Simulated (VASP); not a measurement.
# SbBr (P4/nmm) in VASP: relaxation of cell and atoms with PBE

Aim: the relaxation of cell and atoms of SbBr with PBE.

All numbers are computed with VASP 6.6.1; they aren't measurements. Logs are shortened: lines on timing, memory, paths and dates and some standing lists are left out, and cuts for length are marked.

## 1. The cell of the first run

The structure is tetragonal, space group P4/nmm (No. 129). The conventional cell has a = 4.561 Å, b = 4.561 Å, c = 5.763 Å, α = 90.00°, β = 90.00°, γ = 90.00°. Within 3.5 Å of Sb (site symmetry 4mm) lie 4 Br at 2.65 Å. Within 3.5 Å of Br (site symmetry -4m2) lie 4 Sb at 2.65 Å and 4 Br at 3.22 Å.

## 2. Relaxation of cell and atoms, PBE

Input file INCAR:

```
ALGO = Normal
EDIFF = 1E-7
EDIFFG = -0.04
ENCUT = 500
GGA = PE
GGA_COMPAT = False
IBRION = 2
ISIF = 3
ISMEAR = 0
LASPH = True
LCHARG = False
LREAL = False
LWAVE = False
NELM = 120
NELMIN = 4
NSW = 90
PREC = Accurate
SIGMA = 0.1
```

Input file KPOINTS:

```
k-points
0
Gamma
  4 4 4
```

Input file POSCAR:

```
SbBr
1.0
    4.5605084847      0.0000000000      0.0000000000
    0.0000000000      4.5605084847      0.0000000000
    0.0000000000      0.0000000000      5.7625990363
Sb Br
2 2
Direct
    0.0000000000      0.5000000000      0.2351000000
    0.5000000000      0.0000000000      0.7649000000
    0.0000000000      0.0000000000      0.0000000000
    0.5000000000      0.5000000000      0.0000000000
```

Potentials or basis: VASP PAW PBE potentials, release 64 (Sb_d_GW, Br).

Run with:

```
$ cat potpaw_PBE.64/Sb_d_GW/POTCAR potpaw_PBE.64/Br/POTCAR > POTCAR
$ mpirun -np 1 vasp_std > vasp.out
```

OUTCAR:

```text
EDIFF = 1E-7
   EDIFFG = -0.04
   ENCUT = 500
   GGA = PE
   IBRION = 2
   ISIF = 3
   ISMEAR = 0
   LASPH = True
   LREAL = False
   NELM = 120
   NELMIN = 4
   NSW = 90
   PREC = Accurate

 ion  position               nearest neighbor table
   1  0.000  0.500  0.235-   3 2.65   4 2.65   3 2.65   4 2.65
   2  0.500  0.000  0.765-   3 2.65   4 2.65   4 2.65   3 2.65
   3  0.000  0.000  0.000-   1 2.65   2 2.65   1 2.65   2 2.65
   4  0.500  0.500  0.000-   1 2.65   2 2.65   2 2.65   1 2.65

  LATTYP: Found a simple tetragonal cell.
 ALAT       =     4.5605084847
 C/A-ratio  =     1.2635869565

  Lattice vectors:

 A1 = (   4.5605084847,   0.0000000000,   0.0000000000)
 A2 = (   0.0000000000,   4.5605084847,   0.0000000000)
 A3 = (   0.0000000000,   0.0000000000,   5.7625990363)

Analysis of symmetry for initial positions (statically):
=====================================================================
 Subroutine PRICEL returns:
 Original cell was already a primitive cell.

 Routine SETGRP: Setting up the symmetry group for a
 simple tetragonal supercell.

 Subroutine GETGRP returns: Found 16 space group operations
 (whereof  8 operations were pure point group operations)
 out of a pool of 16 trial point group operations.

The static configuration has the point symmetry D_2d.
 The point group associated with its full space group is D_4h.

Analysis of symmetry for dynamics (positions and initial velocities):
=====================================================================
 Subroutine PRICEL returns:
 Original cell was already a primitive cell.

 Routine SETGRP: Setting up the symmetry group for a
 simple tetragonal supercell.

 Subroutine GETGRP returns: Found 16 space group operations
 (whereof  8 operations were pure point group operations)
 out of a pool of 16 trial point group operations.

The dynamic configuration has the point symmetry D_2d.
 The point group associated with its full space group is D_4h.

 Subroutine INISYM returns: Found 16 space group operations
 (whereof  8 operations are pure point group operations),
 and found     1 'primitive' translations

----------------------------------------------------------------------------------------

                                     Primitive cell

  volume of cell :     119.8519

  direct lattice vectors                    reciprocal lattice vectors
     4.560508485  0.000000000  0.000000000     0.219273794  0.000000000  0.000000000
     0.000000000  4.560508485  0.000000000     0.000000000  0.219273794  0.000000000
     0.000000000  0.000000000  5.762599036     0.000000000  0.000000000  0.173532809

  length of vectors
     4.560508485  4.560508485  5.762599036     0.219273794  0.219273794  0.173532809

  position of ions in fractional coordinates (direct lattice)
     0.000000000  0.500000000  0.235100000
     0.500000000  0.000000000  0.764900000
     0.000000000  0.000000000  0.000000000
     0.500000000  0.500000000  0.000000000

  ion indices of the primitive-cell ions
   primitive index   ion index
                 1           1
                 2           2
                 3           3
                 4           4

----------------------------------------------------------------------------------------

 KPOINTS: k-points

Automatic generation of k-mesh.
 Grid dimensions read from file:
 generate k-points for:    4    4    4

 Generating k-lattice:

  Cartesian coordinates                     Fractional coordinates (reciprocal lattice)
     0.054818449  0.000000000  0.000000000     0.250000000  0.000000000  0.000000000
     0.000000000  0.054818449  0.000000000     0.000000000  0.250000000  0.000000000
     0.000000000  0.000000000  0.043383202     0.000000000  0.000000000  0.250000000

  Length of vectors
     0.054818449  0.054818449  0.043383202

  Shift w.r.t. Gamma in fractional coordinates (k-lattice)
     0.000000000  0.000000000  0.000000000

 Subroutine IBZKPT returns following result:
 ===========================================

 Found     18 irreducible k-points:

 Following reciprocal coordinates:
            Coordinates               Weight
  0.000000  0.000000  0.000000      1.000000
  0.250000  0.000000  0.000000      4.000000
  0.500000  0.000000  0.000000      2.000000
  0.250000  0.250000  0.000000      4.000000
  0.500000  0.250000  0.000000      4.000000
  0.500000  0.500000  0.000000      1.000000
[... 10 lines left out ...]
  0.500000  0.250000  0.500000      4.000000
  0.500000  0.500000  0.500000      1.000000
   k-points           NKPTS =     18   k-points in BZ     NKDIM =     18   number of bands    NBANDS=     26
   number of dos      NEDOS =    301   number of ions     NIONS =      4
   total plane-waves  NPLWV =  54432
   dimension x,y,z NGX =    36 NGY =   36 NGZ =   42
   dimension x,y,z NGXF=    72 NGYF=   72 NGZF=   84
   ions per type =               2   2
   NGX,Y,Z   is equivalent  to a cutoff of  13.12, 13.12, 12.12 a.u.
   NGXF,Y,Z  is equivalent  to a cutoff of  26.25, 26.25, 24.23 a.u.
 SYSTEM =  unknown system
   PREC   = accura    normal or accurate (medium, high low for compatibility)
   ISTART =      0    job   : 0-new  1-cont  2-samecut
   ICHARG =      2    charge: 1-file 2-atom 10-const
   ISPIN  =      1    spin polarized calculation?
   LNONCOLLINEAR =      F non collinear calculations
   LSORBIT =      F    spin-orbit coupling
   LASPH  =      T    aspherical Exc in radial PAW
   ENCUT  =  500.0 eV  36.75 Ry    6.06 a.u.   8.31  8.31 10.51*2*pi/ulx,y,z
   NELM   =    120;   NELMIN=  4; NELMDL= -5     # of ELM steps
   EDIFF  = 0.1E-06   stopping-criterion for ELM
   LREAL  =      F    real-space projection
   EDIFFG = -.4E-01   stopping-criterion for IOM
   NSW    =     90    number of steps for IOM
   IBRION =      2    ionic relax: 0-MD 1-quasi-New 2-CG
   NFREE  =      1    steps in history (QN), initial steepest desc. (CG)
   ISIF   =      3    stress and relaxation
   ISYM   =      2    0-nonsym 1-usesym 2-fastsym
   POTIM  = 0.5000    time-step for ionic-motion
   TEBEG  =    0.0;   TEEND  =   0.0 temperature during run
   PSTRESS=    0.0 pullay stress
   NELECT =      44.0000    total number of electrons
   NUPDOWN=      -1.0000    fix difference up-down
   EMIN   =  10.00;   EMAX   =-10.00  energy-range for DOS
   EFERMI =   0.00;   METHOD = LEGACY
   ISMEAR =     0;   SIGMA  =   0.10  broadening in eV -4-tet -1-fermi 0-gaus
   EFERMI_NEDOS =   21; number of points for ismear=-14 and -15
   IALGO  =     38    algorithm
   IMIX   =      4    mixing-type and parameters
     AMIX     =   0.40;   BMIX     =  1.00
     AMIX_MAG =   1.60;   BMIX_MAG =  1.00
  volume/ion in A,a.u.               =      29.96       202.20
  Fermi-wavevector in a.u.,A,eV,Ry     =   1.172224  2.215183 18.695901  1.374110
  Thomas-Fermi vector in A             =   2.308656
   LORBIT       =      0    0 simple, 1 ext, 2 COOP (PROOUT), +10 PAW based schemes
   GGA     = PE    functional components
   LHFCALC =     F    Hartree Fock is set to
   AEXX    =    0.0000 exact exchange contribution
   IVDW    =     0    specifies the selected vdW correction
   LEPSILON=     F    determine dielectric tensor
   LRPA    =     F    only Hartree local field effects (RPA)
 conjugate gradient relaxation of ions
 non-spin polarized calculation
 Gauss-broadening in eV      SIGMA  =   0.10
  energy-cutoff  :      500.00
  volume of cell :      119.85
 maximum number of plane-waves:      3089
 NGX is ok and might be reduce to    36

--------------------------------------- Ionic step        1  -------------------------------------------

 number of electron      44.0000026 magnetization

 Free energy of the ion-electron system (eV)
  ---------------------------------------------------
  ext. energy  EPLUGINS =         0.00000000
  ---------------------------------------------------
  free energy    TOTEN  =        -7.04817677 eV

  energy without entropy =       -7.03743299  energy(sigma->0) =       -7.04280488

------------------------ aborting loop because EDIFF is reached ----------------------------------------

  FORCE on cell =-STRESS in cart. coord.  units (eV):
  Direction    XX          YY          ZZ          XY          YZ          ZX
  --------------------------------------------------------------------------------------
  -------------------------------------------------------------------------------------
  Total       16.9592212     16.9592212      7.0998964      0.0000000     -0.0000000      0.0000000
  in kB      226.7104552    226.7104552     94.9112413      0.0000000     -0.0000000      0.0000000
  external PRESSURE =     182.7773839 kB  Pullay stress =       0.0000000 kB
[... 95 lines left out ...]
  FREE ENERGIE OF THE ION-ELECTRON SYSTEM (eV)
  ---------------------------------------------------
  free  energy   TOTEN  =        -9.4438887458 eV

  energy  without entropy=       -9.4248824479  energy(sigma->0) =       -9.43438560

 E-fermi :  12.0054     XC(G=0): -11.7434

 val. band max:       11.8673761342   @ k =   0.2500   0.0000   0.2500
 cond. band min:      12.0251206476   @ k =   0.5000   0.0000   0.2500
 fundamental gap:      0.1577445134
 Fermi energy:        12.0053989219

 k-point     1 :       0.0000    0.0000    0.0000
  band No.  band energies     occupation
      1     -28.6522      2.00000
      2     -28.6518      2.00000
      3     -21.1123      2.00000
      4     -21.1030      2.00000
      5     -21.0892      2.00000
      6     -21.0802      2.00000
[... 511 lines left out ...]
     25      16.6696      0.00000
     26      16.6697      0.00000

 E-fermi :   5.5905     XC(G=0): -10.0785

 val. band max:        5.5824410432   @ k =   0.0000   0.0000   0.5000
 cond. band min:       5.6505474342   @ k =   0.2500   0.2500   0.0000
 fundamental gap:      0.0681063910
 Fermi energy:         5.5905079298

 k-point     1 :       0.0000    0.0000    0.0000
  band No.  band energies     occupation
      1     -24.2498      2.00000
      2     -24.2491      2.00000
      3     -24.0972      2.00000
      4     -24.0963      2.00000
      5     -24.0911      2.00000
      6     -24.0910      2.00000
[... 511 lines left out ...]
     25       6.6009      0.00000
     26       6.6009      0.00000

[... ionic steps 4 to 28 ...]

--------------------------------------- Ionic step       29  -------------------------------------------

 number of electron      44.0000010 magnetization

------------------------ aborting loop because EDIFF is reached ----------------------------------------

  FORCE on cell =-STRESS in cart. coord.  units (eV):
  Direction    XX          YY          ZZ          XY          YZ          ZX
  --------------------------------------------------------------------------------------
  -------------------------------------------------------------------------------------
  Total       -0.0309109     -0.0309109      0.3633450      0.0000000      0.0000000      0.0000000
  in kB       -0.3934479     -0.3934479      4.6248137      0.0000000      0.0000000      0.0000000
  external PRESSURE =       1.2793060 kB  Pullay stress =       0.0000000 kB
[... 61 lines left out ...]
  energy  without entropy=      -11.0722628699  energy(sigma->0) =      -11.08212663

--------------------------------------- Ionic step       31  -------------------------------------------

 number of electron      44.0000002 magnetization

 Free energy of the ion-electron system (eV)
  ---------------------------------------------------
  ext. energy  EPLUGINS =         0.00000000
  ---------------------------------------------------
  free energy    TOTEN  =       -11.09284760 eV

  energy without entropy =      -11.07287424  energy(sigma->0) =      -11.08286092

 E-fermi :   3.4051     XC(G=0):  -9.0188

 val. band max:        3.4014262046   @ k =   0.5000   0.0000   0.2500
 cond. band min:       3.4618819507   @ k =   0.0000   0.0000   0.2500
 fundamental gap:      0.0604557461
 Fermi energy:         3.4051434832

 k-point     1 :       0.0000    0.0000    0.0000
  band No.  band energies     occupation
      1     -25.9251      2.00000
      2     -25.9243      2.00000
      3     -25.9187      2.00000
      4     -25.9177      2.00000
      5     -25.7502      2.00000
      6     -25.7502      2.00000
[... 542 lines left out ...]
  FREE ENERGIE OF THE ION-ELECTRON SYSTEM (eV)
  ---------------------------------------------------
  free  energy   TOTEN  =       -11.0928475972 eV

  energy  without entropy=      -11.0728742401  energy(sigma->0) =      -11.08286092

 reached required accuracy - stopping structural energy minimisation
```

Wall time 20 min (1 thread of AMD EPYC 7R13 (Zen 3), shared host); peak memory 0.24 GiB.

What came out:

| Property | Result |
| --- | --- |
| Free energy | -11.0928 eV |
| Relaxed volume | 31.56 Å³/atom |
| Relaxed cell | a = 5.963 Å, b = 5.963 Å, c = 3.550 Å, α = 90.00°, β = 90.00°, γ = 90.00° |
| Space group after relaxing (to 0.1 Å) | P4/nmm (No. 129) |
| Pressure after relaxing | 0.1 GPa |
| Largest force after relaxing | 0.032 eV/Å |

Forces on the atoms (eV/Å):
```
Sb   0.000  0.000 -0.032
Sb   0.000  0.000  0.032
Br   0.000  0.000  0.000
Br   0.000  0.000  0.000
```

Final structure:
```xyz
4
Lattice="5.9625 0.0000 0.0000 0.0000 5.9625 0.0000 0.0000 0.0000 3.5504" Properties=species:S:1:pos:R:3 pbc="T T T"
Sb    5.9625    2.9813    0.0733
Sb    2.9813    5.9625    3.4771
Br    0.0000    0.0000    0.0000
Br    2.9813    2.9813    0.0000
```

Caveat: the highest band isn't always empty, so the run may have too few bands; a cell axis changed by over 15 % at a fixed basis, so the end point is rough; spin-orbit coupling is left out, which moves the levels of the heavy elements; this functional lacks dispersion, which binds layers or chains, so the pressure and a relaxed spacing across them are unreliable.

A closer look at the VASP input:

The output of the VASP run above holds a warning:

```
Your highest band is occupied at some k-points! Unless you are
performing a calculation for an insulator or semiconductor, without
unoccupied bands, you have included TOO FEW BANDS!! Please increase
the parameter NBANDS in file INCAR to ensure that the highest band
is unoccupied at all k-points. It is always recommended to include
a few unoccupied bands to accelerate the convergence of
molecular-dynamics runs (even for insulators or semiconductors),
since the presence of unoccupied bands improves wavefunction
prediction and helps to suppress 'band-crossings'.
```

With 26 bands the highest one wasn't always empty. A run without an empty band can't tell whether further states should be occupied, and if they should, its results are off.

The run was repeated with this line in the INCAR, all else as before:

```
NBANDS = 37
```

The warning no longer appears.

|  | first run | second run |
| --- | --- | --- |
| energy per atom, σ → 0 (eV) | -2.7707 | -2.7713 |
| relaxed volume per atom (Å³) | 31.56 | 31.65 |
| relaxed length of the first cell vector (Å) | 5.963 | 5.972 |
| relaxed length of the third cell vector (Å) | 3.550 | 3.550 |

Here the values hardly move, which could only be known by checking.

Both runs used VASP 6.6.1, the later one in a build with local bug fixes. The second took 44 min on one core of an Intel Xeon Platinum 8375C, on a shared host.
